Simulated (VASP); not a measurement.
The system is MgO (ke600).

```
Mg O
1.0
     0.00000    2.08059    2.08059
     2.08059    0.00000    2.08059
     2.08059    2.08059    0.00000
Mg O
1 1
Direct
  0.00000 0.00000 0.00000
  0.50000 0.50000 0.50000
```

Base run:

```yaml
Program: VASP 6.6.1
Functional: LDA
Potentials_or_basis: VASP PAW LDA potentials, release 64 (Mg_sv, O)
Cutoff: 600 eV
k_mesh: 8 × 8 × 8
Occupations: gaussian, width 0.1 eV
Spin: no spin polarisation
```

Its results: band gap on the k mesh 5.04 eV, direct; pressure 0.1 GPa.

Q: The run is repeated on the same cell with these changes: potentials or basis from VASP PAW LDA potentials, release 64 (Mg_sv, O) to VASP PAW LDA potentials, release 64 (Mg, O); cutoff from 600 eV to 520 eV; further incar settings from ALGO = Normal; EDIFF = 1e-06; NBANDS = 15 to ALGO = Normal; EDIFF = 1e-06; NBANDS = 11; valence electrons from 16 to 8. What comes out?

A: Band gap on the k mesh 5.02 eV, direct; pressure -1.9 GPa.

Caveats: the cutoff is under 1.25 times the usual one of these potentials, so pressure, stress and relaxed cells hold a basis-set (Pulay) error (some runs).


A second look at the settings:

A setting needs another look in one of the VASP runs behind these results (MgO, LDA, 8×8×8 mesh, Mg_sv). ENCUT = 600 eV leaves little margin over the default cutoff (ENMAX) of the Mg_sv potential. An incomplete basis shows most in the stress, where it acts as a false pressure (Pulay stress), and so also in a relaxed cell. The usual choice for stresses is about 1.3 times the largest ENMAX.

So the calculation was run again with this line in the INCAR, and nothing else changed:

```
ENCUT = 650
```

|  | first run | second run |
| --- | --- | --- |
| pressure (GPa) | 0.14 | -0.25 |
| gap on the k mesh (eV) | 5.04 | 5.04 |

With the change the pressure falls by 0.39 GPa. As far as this setting goes, the second run's values are the better ones. The other settings and the input cell are as before, and weren't tested.

Both runs used VASP 6.6.1, the later one in a build with local bug fixes that don't change this comparison. The second took 6.5 s on one core of an Intel Xeon Platinum 8259CL, on a shared host.

The runs were launched with `mpirun -np 1 vasp_std > vasp.out`.
